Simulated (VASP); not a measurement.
# GW-BSE spectrum of BaTiO3 (Barioperovskite), part 2 of 4

Wanted: the lowest vertical excitons of BaTiO3 (Barioperovskite) and its absorption. The cell has space group Amm2. The start is a cell from a database of measured crystal structures.

VASP 6.6.1, plane waves and PAW; the level of theory is named at each step.

So far. Step 2 (Ground state): The cell has a gap of 1.82 eV on mesh and path and a pressure of -11.3 GPa, which holds the misfit of the given cell and coordinates with this functional, and any error of cutoff, mesh and data sets. Spin-orbit coupling is left out, which can shift or reorder these edges. Forces of up to 0.31 eV/Å remain in these settings.

## 3. Empty bands

Level of this step: LDA, no spin polarisation; plane waves and PAW (Ba_sv_GW, Ti_sv_GW, O_GW) (VASP).

The next step needs empty bands that the ground-state run didn't converge, so the Hamiltonian is diagonalised exactly for NBANDS bands, in a single step. LOPTICS writes the k-derivatives of the orbitals (WAVEDER), which give the long-wavelength limit of the screening.

Contents of INCAR:

```
SYSTEM = BaTiO3
PREC = Accurate
ENCUT = 440
ISMEAR = 0
SIGMA = 0.01
LREAL = .FALSE.
GGA = CA
NBANDS = 152
LASPH = .TRUE.
ALGO = Exact
NELM = 1
LWAVE = .TRUE.
LCHARG = .FALSE.
LOPTICS = .TRUE.
NEDOS = 1000
CSHIFT = 0.1
```

Contents of POSCAR:

```
BaTiO3
1.0
    3.9855000000      0.0000000000      0.0000000000
    0.0000000000      2.8369000000      2.8451500000
    0.0000000000     -2.8369000000      2.8451500000
Ba Ti O
1 1 3
Direct
    0.0000000000      0.0000000000      0.0000000000
    0.5000000000      0.5124000000      0.5124000000
    0.0000000000      0.4874000000      0.4874000000
    0.5000000000      0.5052400000      0.9918400000
    0.5000000000      0.9918400000      0.5052400000
```

Contents of KPOINTS:

```
Automatic mesh
0
Gamma
6 6 6
0 0 0
```

Potentials, in the order of the species: Ba_sv_GW, Ti_sv_GW and O_GW (LDA family, release 64).

On the command line:

```bash
mpirun -np 8 vasp_std
```

Log:

```text
[banner, memory and clock lines left out]
running    8 mpi-ranks, on    1 nodes
 distrk:  each k-point on    8 cores,    1 groups
 distr:  one band on    1 cores,    8 groups

 POSCAR found type information on POSCAR BaTiO
 POSCAR found :  3 types and       5 ions
 [... a notice as in an earlier step ...]

 LDA part: xc-table for (Slater(with rela. corr.)+CA(PZ))
 , standard interpolation
 found WAVECAR, reading the header
  number of bands has changed, file:    26 present:   152
  trying to continue reading WAVECAR, but it might fail
 POSCAR, INCAR and KPOINTS ok, starting setup
 FFT: planning ... GRIDC
 FFT: planning ... GRID_SOFT
 FFT: planning ... GRID
 reading WAVECAR
 random initialization beyond band           26
 the WAVECAR file was read successfully
 initial charge from wavefunction
 entering main loop
       N       E                     dE             d eps       ncg     rms          rms(c)
DIA:   1    -0.494523484774E+02   -0.49452E+02    0.00000E+00     0   0.000E+00
   1 F= -.49452348E+02 E0= -.49452348E+02  d E =-.374415E-44
 writing wavefunctions
 optical routines
 imaginary and real dielectric function
 recalculating local potential from charge density
 direction            1
 direction            2
 direction            3
```

Elapsed: 30 s, on 8 MPI ranks of AMD EPYC 9R45, shared host; peak memory 3.4 GiB.

Parts of OUTCAR (step 3):

```text
The static configuration has the point symmetry C_2v.

 Found     52 irreducible k-points:

   k-points           NKPTS =     52   k-points in BZ     NKDIM =     52   number of bands    NBANDS=    152

   NELECT =      40.0000    total number of electrons

 E-fermi :   5.1046

 k-point     1 :       0.0000    0.0000    0.0000
  band No.  band energies     occupation
    ...
     16       3.8236      2.00000
     17       3.8783      2.00000
     18       4.6852      2.00000
     19       4.7966      2.00000
     20       4.8425      2.00000
     21       6.8259      0.00000
     22       6.8896      0.00000
     23       7.0540      0.00000
     24       9.1135      0.00000
     25       9.1620      0.00000
    ...

 k-point     2 :       0.1667    0.0000    0.0000
  band No.  band energies     occupation
    ...
     16       3.5624      2.00000
     17       3.6352      2.00000
     18       4.1816      2.00000
     19       4.6572      2.00000
     20       4.6930      2.00000
     21       6.8987      0.00000
     22       7.3492      0.00000
     23       7.3679      0.00000
     24       9.1141      0.00000
     25       9.8269      0.00000
    ...

  Total       -4.4867998     -4.4260033     -4.6836812      0.0000000      0.0000000      0.0000000
  in kB     -111.7339809   -110.2199760   -116.6368819      0.0000000      0.0000000      0.0000000
  external PRESSURE =    -112.8636129 kB  Pullay stress =       0.0000000 kB

 POSITION                                       TOTAL-FORCE (eV/Angst)
 -----------------------------------------------------------------------------------
      0.00000      0.00000      0.00000         0.000000     -0.000000      0.164874
      1.99275      0.00000      2.91571         0.000000     -0.000000      0.233815
      0.00000      0.00000      2.77345         0.000000     -0.000000      0.214477
      1.99275     -1.38044      4.25942         0.000000      0.061750     -0.306583
      1.99275      1.38044      4.25942         0.000000     -0.061750     -0.306583
 -----------------------------------------------------------------------------------
    total drift:                                0.000000     -0.000004     -0.000204

  FREE ENERGIE OF THE ION-ELECTRON SYSTEM (eV)
  ---------------------------------------------------
  free  energy   TOTEN  =       -49.4523484774 eV

  energy  without entropy=      -49.4523484774  energy(sigma->0) =      -49.45234848

 plasma frequency squared (from intraband transitions) (eV^2)
  --------------------------------------------------------------------------------------
       0.000       0.000       0.000
       0.000       0.000       0.000
       0.000       0.000       0.000

[... 7 parts as in an earlier step ...]

[... 5 further parts left out ...]
```

The gap is read on the k-mesh alone, so it is an upper bound where the band edges lie off the mesh.

This step gave:

```yaml
gap_on_the_k_mesh: 1.817 eV
least_direct_gap_on_the_k_mesh: 1.983 eV
```

WAVECAR now holds 152 bands for 40 electrons. Its independent-particle dielectric tensor has xx, yy, zz = 6.8, 6.8, 6.7 on this mesh, which isn't tested for convergence in mesh or bands and lacks local fields.

## 4. G0W0

This step: G0W0 on LDA, no spin polarisation; plane waves and PAW (Ba_sv_GW, Ti_sv_GW, O_GW) (VASP 6.6.1).

One pass of GW corrects the levels to first order, with G and W from the starting orbitals. LWAVE keeps the quasiparticle levels in WAVECAR, and the W files hold the screened interaction for the next step.

Contents of INCAR:

```
SYSTEM = BaTiO3
PREC = Accurate
ENCUT = 440
ISMEAR = 0
SIGMA = 0.01
LREAL = .FALSE.
GGA = CA
NBANDS = 152
LASPH = .TRUE.
ALGO = EVGW0
NELMGW = 1
ENCUTGW = 100
NOMEGA = 48
PRECFOCK = Fast
NBANDSGW = 32
LWAVE = .TRUE.
LCHARG = .FALSE.
```

POSCAR is that of step 3.

KPOINTS is that of step 3.

On the command line:

```bash
mpirun -np 8 vasp_std
```

Log:

```text
[banner, memory and clock lines left out]
running    8 mpi-ranks, on    1 nodes
 distrk:  each k-point on    8 cores,    1 groups
 distr:  one band on    1 cores,    8 groups

 POSCAR found type information on POSCAR BaTiO
 POSCAR found :  3 types and       5 ions
 [... a notice as in an earlier step ...]

|                                                                             |
|           W    W    AA    RRRRR   N    N  II  N    N   GGGG   !!!           |
|           W    W   A  A   R    R  NN   N  II  NN   N  G    G  !!!           |
|           W    W  A    A  R    R  N N  N  II  N N  N  G       !!!           |
|           W WW W  AAAAAA  RRRRR   N  N N  II  N  N N  G  GGG   !            |
|           WW  WW  A    A  R   R   N   NN  II  N   NN  G    G                |
|           W    W  A    A  R    R  N    N  II  N    N   GGGG   !!!           |
|                                                                             |
|     The default for ENCUTGWSOFT is different in this version of VASP.       |
|     please manually set ENCUTGWSOFT =100 in the INCAR file.                 |
|                                                                             |

 LDA part: xc-table for (Slater(with rela. corr.)+CA(PZ))
 , standard interpolation
 found WAVECAR, reading the header
 POSCAR, INCAR and KPOINTS ok, starting setup
 FFT: planning ... GRIDC
 FFT: planning ... GRID_SOFT
 FFT: planning ... GRID
 reading WAVECAR
 the WAVECAR file was read successfully
 initial charge from wavefunction
 available memory per node:     32.77 GB, setting MAXMEM to     33551

 The Fermi energy was updated, please check that it is located mid-gap
 values below the HOMO (VB) or above the LUMO (CB) will cause erroneous energies
 E-fermi :   5.9173

 calculate exact exchange contribution
 the WAVEDER file was read successfully
|                                                                             |
|           W    W    AA    RRRRR   N    N  II  N    N   GGGG   !!!           |
|           W    W   A  A   R    R  NN   N  II  NN   N  G    G  !!!           |
|           W    W  A    A  R    R  N N  N  II  N N  N  G       !!!           |
|           W WW W  AAAAAA  RRRRR   N  N N  II  N  N N  G  GGG   !            |
|           WW  WW  A    A  R   R   N   NN  II  N   NN  G    G                |
|           W    W  A    A  R    R  N    N  II  N    N   GGGG   !!!           |
|                                                                             |
|     Automatic setting of frequency mesh for GW failed. Frequency mesh       |
|     properly not suitable for determining QP energies. Consider             |
|     increasing number of kpoints.                                           |
|                                                                             |

energies w=
    0.000    0.000    0.831    0.000    1.659    0.000    2.481    0.000
    3.293    0.000    4.093    0.000    4.880    0.000    5.653    0.000
    6.412    0.000    7.156    0.000    7.887    0.000    8.607    0.000
    9.316    0.000   10.016    0.000   10.711    0.000   11.401    0.000
   12.091    0.000   12.782    0.000   13.478    0.000   14.181    0.000
   14.896    0.000   15.627    0.000   16.377    0.000   17.152    0.000
   17.957    0.000   18.798    0.000   19.683    0.000   20.619    0.000
   21.617    0.000   22.690    0.000   23.851    0.000   25.118    0.000
   26.514    0.000   28.067    0.000   29.811    0.000   31.795    0.000
   34.078    0.000   36.744    0.000   39.907    0.000   43.731    0.000
   48.453    0.000   54.441    0.000   62.286    0.000   73.003    0.000
   88.499    0.000  112.829    0.000  156.400    0.000  256.417    0.000
 responsefunction array rank=     160
 LDA part: xc-table for (Slater(with rela. corr.)+CA(PZ))
 , standard interpolation

 min. memory requirement per mpi rank    669.1 MB, per node   5352.6 MB

 allocating   6 responsefunctions rank=   160
 shmem allocating  48 responsefunctions rank=   160
 response function shared by NCSHMEM nodes    1
 Doing            6  frequencies on each core in blocks of           48
NQ=   1    0.0000    0.0000    0.0000,
|.........|.........|.........|.........|.........|.........|.........|.........
 performed       1646000 updates of chi_q(r,r)
 total number of BLAS operations        284.61 Gflops
NQ=   2    0.1667    0.0000    0.0000,
|.........|.........|.........|.........|.........|.........|.........|.........
 performed       3759000 updates of chi_q(r,r)
 total number of BLAS operations        690.78 Gflops
NQ=   3    0.3333    0.0000    0.0000,
|.........|.........|.........|.........|.........|.........|.........|.........
 performed       5872000 updates of chi_q(r,r)
 total number of BLAS operations       1071.17 Gflops
NQ=   4    0.5000    0.0000    0.0000,
|.........|.........|.........|.........|.........|.........|.........|.........
 performed       7518000 updates of chi_q(r,r)
 total number of BLAS operations       1367.51 Gflops
NQ=   5    0.0000    0.1667    0.0000,
|.........|.........|.........|.........|.........|.........|.........|.........
 performed      10059000 updates of chi_q(r,r)
 total number of BLAS operations       1831.06 Gflops
NQ=   6    0.1667    0.1667    0.0000,
|.........|.........|.........|.........|.........|.........|.........|.........
 performed      13300000 updates of chi_q(r,r)
 total number of BLAS operations       2406.82 Gflops
NQ=   7    0.3333    0.1667    0.0000,
|.........|.........|.........|.........|.........|.........|.........|.........
 performed      16541000 updates of chi_q(r,r)
 total number of BLAS operations       2944.58 Gflops
NQ=   8    0.5000    0.1667    0.0000,
|.........|.........|.........|.........|.........|.........|.........|.........
 performed      19082000 updates of chi_q(r,r)
 total number of BLAS operations       3377.95 Gflops
NQ=   9    0.0000    0.3333    0.0000,
|.........|.........|.........|.........|.........|.........|.........|.........
 performed      21623000 updates of chi_q(r,r)
 total number of BLAS operations       3835.39 Gflops
NQ=  10    0.1667    0.3333    0.0000,
|.........|.........|.........|.........|.........|.........|.........|.........
 performed      24864000 updates of chi_q(r,r)
 total number of BLAS operations       4373.15 Gflops
NQ=  11    0.3333    0.3333    0.0000,
|.........|.........|.........|.........|.........|.........|.........|.........
 performed      28105000 updates of chi_q(r,r)
 total number of BLAS operations       4881.45 Gflops
NQ=  12    0.5000    0.3333    0.0000,
|.........|.........|.........|.........|.........|.........|.........|.........
 performed      30646000 updates of chi_q(r,r)
[...]
total number of BLAS operations       6963.93 Gflops
NQ=  17    0.0000    0.1667    0.1667,
|.........|.........|.........|.........|.........|.........|.........|.........
[... 28 lines left out ...]
 performed      60824000 updates of chi_q(r,r)
 total number of BLAS operations      10474.54 Gflops
NQ=  25    0.0000    0.5000    0.1667,
|.........|.........|.........|.........|.........|.........|.........|.........
 performed      63365000 updates of chi_q(r,r)
 total number of BLAS operations      10884.48 Gflops
NQ=  26    0.1667    0.5000    0.1667,
|.........|.........|.........|.........|.........|.........|.........|.........
 performed      66606000 updates of chi_q(r,r)
 total number of BLAS operations      11422.25 Gflops
NQ=  27    0.3333    0.5000    0.1667,
|.........|.........|.........|.........|.........|.........|.........|.........
 performed      69847000 updates of chi_q(r,r)
 total number of BLAS operations      11975.05 Gflops
NQ=  28    0.5000    0.5000    0.1667,
|.........|.........|.........|.........|.........|.........|.........|.........
 performed      72388000 updates of chi_q(r,r)
 total number of BLAS operations      12444.77 Gflops
NQ=  29    0.0000   -0.3333    0.1667,
|.........|.........|.........|.........|.........|.........|.........|.........
 performed      74929000 updates of chi_q(r,r)
 total number of BLAS operations      12866.34 Gflops
NQ=  30    0.1667   -0.3333    0.1667,
|.........|.........|.........|.........|.........|.........|.........|.........
 performed      78170000 updates of chi_q(r,r)
 total number of BLAS operations      13404.11 Gflops
NQ=  31    0.3333   -0.3333    0.1667,
|.........|.........|.........|.........|.........|.........|.........|.........
 performed      81411000 updates of chi_q(r,r)
 total number of BLAS operations      13979.86 Gflops
NQ=  32    0.5000   -0.3333    0.1667,
|.........|.........|.........|.........|.........|.........|.........|.........
 performed      83952000 updates of chi_q(r,r)
 total number of BLAS operations      14413.23 Gflops
NQ=  33    0.0000   -0.1667    0.1667,
|.........|.........|.........|.........|.........|.........|.........|.........
 performed      86026000 updates of chi_q(r,r)
 total number of BLAS operations      14791.61 Gflops
NQ=  34    0.1667   -0.1667    0.1667,
|.........|.........|.........|.........|.........|.........|.........|.........
 performed      88567000 updates of chi_q(r,r)
 total number of BLAS operations      15201.55 Gflops
NQ=  35    0.3333   -0.1667    0.1667,
|.........|.........|.........|.........|.........|.........|.........|.........
 performed      91108000 updates of chi_q(r,r)
 total number of BLAS operations      15623.13 Gflops
NQ=  36    0.5000   -0.1667    0.1667,
|.........|.........|.........|.........|.........|.........|.........|.........
 performed      93182000 updates of chi_q(r,r)
 total number of BLAS operations      15967.24 Gflops
NQ=  37    0.0000    0.3333    0.3333,
|.........|.........|.........|.........|.........|.........|.........|.........
 performed      95139000 updates of chi_q(r,r)
 total number of BLAS operations      16274.20 Gflops
NQ=  38    0.1667    0.3333    0.3333,
|.........|.........|.........|.........|.........|.........|.........|.........
 performed      97797000 updates of chi_q(r,r)
 total number of BLAS operations      16733.70 Gflops
NQ=  39    0.3333    0.3333    0.3333,
|.........|.........|.........|.........|.........|.........|.........|.........
 performed     100455000 updates of chi_q(r,r)
 total number of BLAS operations      17193.20 Gflops
NQ=  40    0.5000    0.3333    0.3333,
|.........|.........|.........|.........|.........|.........|.........|.........
 performed     102412000 updates of chi_q(r,r)
 total number of BLAS operations      17527.03 Gflops
NQ=  41    0.0000    0.5000    0.3333,
|.........|.........|.........|.........|.........|.........|.........|.........
 performed     104953000 updates of chi_q(r,r)
 total number of BLAS operations      17948.60 Gflops
NQ=  42    0.1667    0.5000    0.3333,
|.........|.........|.........|.........|.........|.........|.........|.........
 performed     108194000 updates of chi_q(r,r)
 total number of BLAS operations      18493.86 Gflops
NQ=  43    0.3333    0.5000    0.3333,
|.........|.........|.........|.........|.........|.........|.........|.........
 performed     111435000 updates of chi_q(r,r)
 total number of BLAS operations      19046.67 Gflops
NQ=  44    0.5000    0.5000    0.3333,
|.........|.........|.........|.........|.........|.........|.........|.........
 performed     113976000 updates of chi_q(r,r)
 total number of BLAS operations      19491.99 Gflops
NQ=  45    0.0000   -0.3333    0.3333,
|.........|.........|.........|.........|.........|.........|.........|.........
 performed     116050000 updates of chi_q(r,r)
 total number of BLAS operations      19817.25 Gflops
NQ=  46    0.1667   -0.3333    0.3333,
|.........|.........|.........|.........|.........|.........|.........|.........
 performed     118591000 updates of chi_q(r,r)
 total number of BLAS operations      20256.57 Gflops
NQ=  47    0.3333   -0.3333    0.3333,
|.........|.........|.........|.........|.........|.........|.........|.........
 performed     121132000 updates of chi_q(r,r)
 total number of BLAS operations      20695.89 Gflops
NQ=  48    0.5000   -0.3333    0.3333,
|.........|.........|.........|.........|.........|.........|.........|.........
 performed     123206000 updates of chi_q(r,r)
 total number of BLAS operations      21049.63 Gflops
NQ=  49    0.0000    0.5000    0.5000,
|.........|.........|.........|.........|.........|.........|.........|.........
 performed     124852000 updates of chi_q(r,r)
 total number of BLAS operations      21353.93 Gflops
NQ=  50    0.1667    0.5000    0.5000,
|.........|.........|.........|.........|.........|.........|.........|.........
 performed     126965000 updates of chi_q(r,r)
 total number of BLAS operations      21744.53 Gflops
NQ=  51    0.3333    0.5000    0.5000,
|.........|.........|.........|.........|.........|.........|.........|.........
 performed     129078000 updates of chi_q(r,r)
 total number of BLAS operations      22114.84 Gflops
NQ=  52    0.5000    0.5000    0.5000,
|.........|.........|.........|.........|.........|.........|.........|.........
 performed     130724000 updates of chi_q(r,r)
 total number of BLAS operations      22358.45 Gflops
 resolving degeneracies of screened two electron integrals

 calculate QP shifts <psi_nk| G(iteration)W_0 |psi_nk>: iteration 1
 writing wavefunctions
 entering main loop
```

It took 22 min on 8 MPI ranks; peak memory 4.3 GiB; 2.7 h of CPU time.

## Going back to the frequency grid

The log of the run of step 4 holds a warning that should have been acted on:

```text
|     Automatic setting of frequency mesh for GW failed. Frequency mesh       |
|     properly not suitable for determining QP energies. Consider             |
|     increasing number of kpoints.                                           |
```

With NOMEGA = 48 and the range left to VASP, the grid reaches 256 eV, and near 10 eV its points lie 0.70 eV apart. Its first step, 0.83 eV, is too large beside a starting gap of 1.82 eV. The warning suggests more k points, but the grid itself can be refined on the same mesh. A coarse grid also brings a wide broadening, because the default CSHIFT goes as OMEGAMAX/NOMEGA, and that shifts the quasiparticle levels.

The rerun takes more frequencies, sets the end of the grid's dense part (OMEGAMAX), and fixes CSHIFT so that grid and broadening can be tested one at a time. After a fresh ground state and empty bands, the GW step runs with these changes:

```diff
-NOMEGA = 48
+NOMEGA = 384
+MAXMEM = 1400
+OMEGAMAX = 30
+CSHIFT = 0.2
```

MAXMEM only caps each rank's memory. The series that tests it:

| run | NOMEGA | OMEGAMAX (eV) | CSHIFT (eV) | spacing near 10 eV (eV) | grid warning | gap (eV) | wall time |
| --- | --- | --- | --- | --- | --- | --- | --- |
| first run | 48 | default | default | 0.70 | yes | 3.707 | 22 min |
| the same again | 48 | default | default | 0.70 | yes | 3.708 | 28 min |
| test | 192 | 30 | 0.4 | 0.30 | no | 3.499 | 26 min |
| test | 192 | 30 | 0.2 | 0.30 | no | 3.475 | 2.5 h |
| rerun | 384 | 30 | 0.2 | 0.15 | no | 3.476 | 60 min |

Doubling the grid from 192 to 384 points moves the gap by 2 meV, and the warning is gone. Halving the broadening from 0.4 to 0.2 eV moves it by 25 meV. That leaves about 0.02 eV of doubt from the frequency integration. Differences are taken before rounding. The first run was on 8 MPI ranks of AMD EPYC 9R45 (Zen 5), shared host. The new runs used another build of VASP 6.6.1, on 19 MPI ranks of AMD EPYC (Zen 4) in a virtual machine, shared host.

The quasiparticle gap on this mesh is 3.48 eV, not 3.71 eV: the first grid put it 0.23 eV (7 %) too high. The GW correction to the starting gap is +1.66 eV in place of +1.89 eV. The smallest direct gap goes from 3.84 to 3.62 eV. Any other number above that rests on the quasiparticle levels is still that of the coarse grid. Convergence in the bands, the response cutoff and the k mesh is a separate matter, which this test doesn't settle.

[end of part 2 of 4]

[Lines on the potential files, build, host, timing and source positions are cut from VASP's logs without a mark.]

[Logs are printed without paths, hosts, clocks, repeated set-up lines and the standing remarks that a program may print on its own settings, such as how far it seeks lower states.]

[Hosts, paths, dates, database ids (printed as entryN), source tags and the programs' standing remarks are cut or masked in the printed files.]

[Pressures printed for these runs are not shown converged in the cutoff: they can be off by several GPa and have the wrong sign.]

[In band tables of VASP the shares of atoms and orbitals are scaled to a sum of 1 inside the atoms' spheres.]
